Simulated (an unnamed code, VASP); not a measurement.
# C (Diamond) in two plane-wave programs, part 2 of 2

One calculation is typed for both programs; each brings its own data sets. How far apart do they land? The cell is taken from a series of runs on this material, whose earlier steps may have relaxed, scaled, displaced or heated it; both programs get it as it stands.

VASP 6.6.1 and the unnamed code.

So far: The structure; VASP: G0W0 gap, PBE.

## Step 3: unnamed code: G0W0 gap, PBE

Level of this step: the unnamed code beside VASP: G0W0 on Kohn-Sham DFT, plane waves, PBE (unnamed code).

The unnamed code runs on its PAW soft_1 files.

The same cell, functional and mesh now go to the unnamed code, which takes its cutoff from its data sets.

File input.yaml:

```yaml
crystal:
  lattice:
    - [0.0, 1.7857609571, 1.7857609571]
    - [1.7857609571, 0.0, 1.7857609571]
    - [1.7857609571, 1.7857609571, 0.0]
  atoms:
    - { symbol: C, position: [0.0, 0.0, 0.0] }
    - { symbol: C, position: [0.25, 0.25, 0.25] }
kpoints:
  mp_grid: { grid: [8, 8, 8] }
hamiltonian:
  xc: pbe
  pseudopotentials: { kind: paw, paw: { folder: soft_1 } }
scf:
  occupations: { method: fixed }
gw:
  n_empty_bands: 33
  ecut_chi: 120
  qp_bands: [v2, c2]
  qp_kpoints: band_edges
  screening: { model: contour_deformation }
```

Launch:

```sh
$ dft run input.yaml --threads 3 --pin off --max-ram 92160MiB --backend cuda --events-out ev --progress --plain --runs-dir out --devices 1 --max-vram 13GiB
```

Numbers of over 12 decimals in the logs are rounded to 6 here.

Log:

```text
GPUs: using 1 of 1 available (devices: 1).
Engine: dft, x86_64-unknown-linux-gnu
Pseudopotentials: kind: paw
Pseudopotential: C, paw, valence charge 4, recommended cutoff 420 eV (normal), soft_1/C.paw
Functional definition: PBE
  parameter kappa = 0.804
  parameter beta = 0.066725
  exchange = pbe_x(kappa = kappa, mu = beta*pi^2/3)
  correlation = pbe_c(beta = beta)
device memory: the entry about to start is reckoned to put 0.3 GiB on a device that reports 50.7 GiB free (of which the cap on the GPU budget leaves the run 13.0 GiB)
GPU FFT provider: cuFFT
GPU libraries: cuBLAS 13.8.2, cuFFT 12.4.0, cuSOLVER 12.3.4
Crystal: 2 atoms, lattice volume = 11.389 Å³
Basis set: ecut = 420 eV, 229 PW (Γ)
Bands: 8, of which v1, the nominal top of the filled ones, is band 4 counted from 1 (3 counted from 0)
Symmetry: 48 space group operations
Space group: Fd-3m (ITA 227), of the structure as read, at distance tolerance 2.2e-5 Å
k-points: 29 of 512
Non-local potential: C, projectors of the file, l = 0: 2, l = 1: 2, l = 2: 1
PAW form: soft (Blöchl's): semilocal exchange-correlation on the pseudo side does not see the compensation charge
PAW one-centre angular grid: C, 110 points (default); XC on 64 Gauss nodes
Initial density: superposition of atomic densities (chi_scale 0.1, normalization cell)
Initial wavefunctions: pseudopotential atomic-orbital guess
GPU buffer pool allocated for 5832 grid points (all kernels)
GPU transforms: local potential and band sums: pruned to the plane-wave sphere, on 18×18×18
Functional: x = pbe(κ = 0.804, μ = 0.219515), c = pbe(β = 0.066725)
SCF iter   1: F=—  HF=-502.161253 eV  |F-HF|=—  |Δ(HF+E_count)|=         —  Δρ=1.38e-1  dr2=1.53e0  ethr=3.10e-3  ⟨swp⟩=4.0  Hψ=1373  notcnv=0  defer=47
preconditioner: auto → none  [insulator: Δε(μ)=4.807 eV  Ē_g=19.556 eV  n_scr=0 (ndim 8)  ℏωp=31.1 eV  f_vac=0.000  ε∞_Penn≈3.5]
SCF iter   2: F=—  HF=-501.664954 eV  |F-HF|=—  |Δ(HF+E_count)|=   4.96e-1  Δρ=5.53e-2  dr2=2.16e-1  ethr=3.10e-3  ⟨swp⟩=2.7  Hψ=635  notcnv=0  defer=42
SCF iter   3: F=—  HF=-501.613490 eV  |F-HF|=—  |Δ(HF+E_count)|=   5.15e-2  Δρ=5.94e-3  dr2=1.30e-3  ethr=2.70e-3  ⟨swp⟩=3.0  Hψ=414  notcnv=0  defer=50
SCF iter   4: F=—  HF=-501.613991 eV  |F-HF|=—  |Δ(HF+E_count)|=   5.01e-4  Δρ=2.73e-4  dr2=3.58e-6  ethr=1.62e-5  ⟨swp⟩=2.9  Hψ=355  notcnv=0  defer=56
SCF iter   5: F=-501.613993 eV  HF=-501.613993 eV  |F-HF|=6.74e-8  |Δ(HF+E_count)|=   2.14e-6  Δρ=3.58e-5  dr2=3.52e-8  ethr=1.25e-9  ⟨swp⟩=5.0  Hψ=1114  notcnv=0
SCF 1 converged in 5 iterations: F = -501.613993 eV  dr2 = 3.52e-8
  greatest PAW one-centre occupation: 0.646 electrons in one spin orbital (limit 2), on the C atom at site 0 (counted from 0), in its partial waves of l = 0
device memory: the entry about to start is reckoned to put 0.4 GiB on a device that reports 50.1 GiB free (of which the cap on the GPU budget leaves the run 13.0 GiB)
NSCF: frozen V_eff on 29 k-points, pencils in batches of 32, up to order 32
the band table was solved once the SCF had ended and its energy, with any forces and stress, was formed, with the checks that follow a solve (1704 applications of the Hamiltonian). They found nothing against the state; the energy, forces and stress were not computed again (output.eigenvalues in the input reference)
device memory: the entry about to start is reckoned to put 0.5 GiB on a device that reports 50.2 GiB free (of which the cap on the GPU budget leaves the run 13.0 GiB)
NSCF: frozen V_eff on 29 k-points, pencils in batches of 32, up to order 168
G₀W₀ screening: q 1/29
[... further progress lines ...]
SCF converged after 5 iterations
Free energy (F): -501.613993 eV
Harris-Foulkes:  -501.613993 eV  (|F-HF|=6.74e-8)
Internal energy: -501.613993 eV  (E = F + TS)
E sigma→0 (E₀):  -501.613993 eV
Fermi energy:    13.274975 eV
--- Per-component energies (eV) ---
  E_band       = 34.554588
  E_kinetic    = 179.509437
  E_local      = -110.702392  (includes V_loc(G=0)·N_el)
  E_nonlocal   = 45.793433
  E_hartree    = 26.522744
  E_xc         = -95.356002
  E_vxc        = -117.762658  (∫ρ·V_xc dr)
  E_paw        = -199.885779  (= ΣΔE_a)
  E_vpaw       = -15.328543  (= ΣTr[D̂ρ^β])
  E_aug_tail   = 0.000043  (compensation charges beyond the density's cutoff)
  E_ewald      = -347.495478
  E_smearing   = -0.000000  (= −TS)
  E_closure    = 0.000000  (closes the sum)
  Σ components = -501.613993   (vs F -501.613993, Δ=0.00e0)
--- Band table (eV; the first three rows and the last of 29) ---
  k-point 0: bands = ["-8.1588", "13.2750", "13.2750", "13.2750", "18.8560", "18.8560", "18.8560", "26.4339"]
  k-point 1: bands = ["-7.7277", "10.8666", "12.6238", "12.6238", "19.7092", "19.7092", "20.1271", "26.8135"]
  k-point 2: bands = ["-6.4477", "6.7002", "11.5321", "11.5321", "21.0459", "21.0459", "21.3685", "27.7880"]
  k-point 28: bands = ["1.3172", "1.3172", "4.9808", "4.9808", "23.8768", "23.8768", "25.5137", "25.5137"]
--- G₀W₀: contour deformation, 6 samples at zero and on the imaginary axis and 2 off it, 512 q-points, 33 empty bands' worth ---
  eigenvalues of the whole cell's RPA ε∞ on this k-mesh (on a slab, of 1 + 4πα/V) = 5.7777, 5.7777, 5.7777; static W/v taken at q = 0 is 0.173078
  bands read: the sum over 37 bands ends inside a degenerate multiplet in 7 slots, whose members it reads at an even weight; the widest, k=0: bands 37 to 38 (counted from 1) at 1/2 each
  gw.qp_kpoints: band_edges: 12 of 29 stored k-points solved, in 1 pass; an edge of the gap read off the rows below is read off those points alone
    valence top: of the k-points left out ik 11 came nearest to being solved in a further pass, in band 4 (counted from 1, as in the quasiparticle table): it holds the edge there only if its correction is more favourable than any solved in that band by at least 0.757 eV; those differ by 0.586 eV
    conduction bottom: of the k-points left out ik 18 came nearest to being solved in a further pass, in band 5 (counted from 1, as in the quasiparticle table): it holds the edge there only if its correction is more favourable than any solved in that band by at least 0.778 eV; those differ by 0.624 eV
    ik  band        ε_KS         Σx   Σc(E_QP)       V_xc       Z   E_QP_lin       E_QP  E_QP is
     0     3     13.2750   -20.0716     1.9314   -17.7508  0.8294    12.8851    12.8856  root
     0     4     13.2750   -20.0716     1.9314   -17.7508  0.8294    12.8851    12.8856  root
     0     5     18.8560   -10.2525    -4.8752   -16.3725  0.8294    20.1076    20.1008  root
     0     6     18.8560   -10.2525    -4.8752   -16.3725  0.8294    20.1076    20.1008  root
     1     3     12.6238   -20.0643     2.0828   -17.5535  0.8276    12.1952    12.1959  root
     1     4     12.6238   -20.0643     2.0828   -17.5535  0.8276    12.1952    12.1959  root
     1     5     19.7092   -10.1799    -5.1116   -16.5850  0.8263    21.0108    21.0027  root
     1     6     19.7092   -10.1799    -5.1116   -16.5850  0.8263    21.0108    21.0027  root
     2     3     11.5321   -20.3418     2.4579   -17.3621  0.8239    11.0092    11.0103  root
     2     4     11.5321   -20.3418     2.4579   -17.3621  0.8239    11.0092    11.0103  root
     2     5     21.0459    -9.6829    -5.5620   -16.6076  0.8216    22.4191    22.4085  root
     2     6     21.0459    -9.6829    -5.5620   -16.6076  0.8216    22.4191    22.4085  root
     3     3     10.7500   -20.6421     2.7575   -17.2897  0.8208    10.1535    10.1551  root
     3     4     10.7500   -20.6421     2.7575   -17.2897  0.8208    10.1535    10.1551  root
     3     5     21.6468    -9.1322    -5.7230   -16.1993  0.8221    23.0014    22.9908  root
     3     6     21.6468    -9.1322    -5.7230   -16.1993  0.8221    23.0014    22.9908  root
     4     3     10.4774   -20.7581     2.8637   -17.2741  0.8197     9.8553     9.8571  root
     4     4     10.4774   -20.7581     2.8637   -17.2741  0.8197     9.8553     9.8571  root
     4     5     21.7246    -8.9209    -5.7217   -15.9606  0.8235    23.0527    23.0425  root
     4     6     21.7246    -8.9209    -5.7217   -15.9606  0.8235    23.0527    23.0425  root
     5     3     11.5558   -20.0170     2.3240   -17.1913  0.8247    11.0531    11.0541  root
     5     4     11.9475   -20.7974     2.4329   -17.8252  0.8240    11.4070    11.4082  root
     5     5     18.4468   -10.1788    -4.7979   -16.1149  0.8319    19.5905    19.5850  root
     5     6     21.0574   -10.1703    -5.4418   -16.9813  0.8208    22.4371    22.4265  root
[...]
27     3      5.9814   -20.9724     4.0528   -15.9909  0.7977     5.0456     5.0527  root
    27     4      5.9814   -20.9724     4.0528   -15.9909  0.7977     5.0456     5.0527  root
    27     5     20.1343    -8.8365    -5.2649   -15.0160  0.8340    21.0532    21.0490  root
    27     6     20.1343    -8.8365    -5.2649   -15.0160  0.8340    21.0532    21.0490  root
    28     3      4.9808   -20.7003     4.2898   -15.4355  0.7902     3.9965     4.0058  root
    28     4      4.9808   -20.7003     4.2898   -15.4355  0.7902     3.9965     4.0058  root
    28     5     23.8768    -7.7188    -6.0542   -14.8845  0.8191    24.9973    24.9883  root
    28     6     23.8768    -7.7188    -6.0542   -14.8845  0.8191    24.9973    24.9883  root
```

Run time: 19 s. Hardware: 1 × NVIDIA H100 80GB HBM3 (shared by up to 6 runs) with 3 threads of AMD EPYC 7R13 (Zen 3), shared host; peak memory 0.96 GiB.

In the SCF lines HF is the Harris–Foulkes energy and dr2 the Hartree energy of the density residual, in eV; the loop may stop once dr2 is under the threshold and the program's other checks hold. Hψ counts applications of the Hamiltonian.

## Step 4: Side by side

Known differences besides the potentials themselves: fixed occupations in the unnamed code, narrow Gaussian smearing in VASP; the cutoff is 420 eV in the unnamed code and 440 eV in VASP; VASP leaves aspherical gradient terms in its spheres out (LASPH is not set), the unnamed code keeps them; the unnamed code integrates over frequency by contour deformation, VASP on a grid of NOMEGA points; the unnamed code's G0W0 levels solve the quasiparticle equation, VASP's are linearised. Total energies have different zeros and are not compared.

Compared:

| quantity | unnamed code | VASP | difference |
| --- | --- | --- | --- |
| G0W0 gap on the mesh (eV) | 5.32 | 5.27 | +0.05 |
| Kohn-Sham gap under it (eV) | 4.13 | 4.13 | +0.01 |

## Step 5: What came out

```yaml
difference_in_g0w0_gap_on_the_mesh_g0w0_gap_pbe: 0.050 eV
```

The difference in G0W0 gap on the mesh is 0.050 eV (G0W0 gap, PBE). Such differences can come from data sets, numerical settings and the points named under the comparisons, not from the functional's error against experiment.

[Lines on the potential files, build, host, timing and source positions are cut from VASP's logs without a mark.]

[Logs are printed without paths, hosts, clocks, repeated set-up lines and the standing remarks that a program may print on its own settings, such as how far it seeks lower states.]

[Hosts, paths, dates, database ids (printed as entryN), source tags and the programs' standing remarks are cut or masked in the printed files.]
